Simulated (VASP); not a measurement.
The system is Er3O.

```
CELL_PARAMETERS angstrom
4.43730 0.00000 0.00000
0.00000 4.43730 0.00000
0.00000 0.00000 4.43730
ATOMIC_POSITIONS crystal
Er 0.00000 0.50000 0.50000
Er 0.50000 0.00000 0.50000
Er 0.50000 0.50000 0.00000
O 0.00000 0.00000 0.00000
```

The cell was generated, and may not be a known phase.

| Property | Result |
| --- | --- |
| Program | VASP 6.6.1 |
| Task | relaxation of cell and atoms |
| Functional | PBE |
| Potentials or basis | VASP PAW PBE potentials, release 64 (Er_3, O), 4f in core |
| Cutoff | 600 eV |
| k mesh | 4 × 4 × 4 |
| Occupations | gaussian, width 0.1 eV |
| Spin | no spin polarisation |

At the start: pressure 4.6 GPa; volume 21.84 Å³/atom.

Question: Where does the relaxation end?

Answer: Over 3 steps the energy falls by 25.2 meV/atom and the volume is 23.72 Å³/atom (+8.6 %); space group Pm-3m (No. 221, to 0.1 Å) before and after.

Step by step:
```
step  energy change (eV)  largest force (eV/Å)  pressure (GPa)  volume (Å³)
   1              0.0000                0.0000            4.55        87.37
   2             -0.1002                0.0000           -0.29        95.46
   3             -0.1008                0.0000            0.01        94.86
```

Final structure:
```cif
data_structure
_symmetry_space_group_name_H-M 'P 1'
_symmetry_Int_Tables_number 1
_cell_length_a 4.5607
_cell_length_b 4.5607
_cell_length_c 4.5607
_cell_angle_alpha 90.000
_cell_angle_beta 90.000
_cell_angle_gamma 90.000
_cell_volume 94.86
loop_
_atom_site_label
_atom_site_type_symbol
_atom_site_fract_x
_atom_site_fract_y
_atom_site_fract_z
_atom_site_occupancy
Er1 Er 0.00000 0.50000 0.50000 1
Er2 Er 0.50000 0.00000 0.50000 1
Er3 Er 0.50000 0.50000 0.00000 1
O1 O 0.00000 0.00000 0.00000 1
```

Caveat: the highest band isn't always empty, so the run may have too few bands; the run has no spin polarisation.

Time and hardware: the PBE cell relaxation behind this (4 atoms in its input) took 58 s on one MPI rank of Intel Xeon Platinum 8488C (Sapphire Rapids). Command: `mpirun -np 1 vasp_std > vasp.out`. The host was shared, so the time is rough.

A second look at the settings:

The output of the VASP run above holds a warning:

```
Your highest band is occupied at some k-points! Unless you are
performing a calculation for an insulator or semiconductor, without
unoccupied bands, you have included TOO FEW BANDS!! Please increase
the parameter NBANDS in file INCAR to ensure that the highest band
is unoccupied at all k-points. It is always recommended to include
a few unoccupied bands to accelerate the convergence of
molecular-dynamics runs (even for insulators or semiconductors),
since the presence of unoccupied bands improves wavefunction
prediction and helps to suppress 'band-crossings'.
```

With 20 bands the highest one wasn't always empty. A run without an empty band can't tell whether further states should be occupied, and if they should, its results are off.

So the calculation was run again with this line in the INCAR, all else as before:

```
NBANDS = 28
```

The warning no longer appears.

|  | first run | second run |
| --- | --- | --- |
| relaxed volume per atom (Å³) | 23.72 | 23.72 |
| relaxed length of the first cell vector (Å) | 4.561 | 4.561 |

Here the values hardly move, which could only be known by checking.

Both runs used VASP 6.6.1, the later one in a build with local bug fixes that don't change this comparison. The second took 91 s on one core of an Intel Xeon Platinum 8375C, on a shared host.
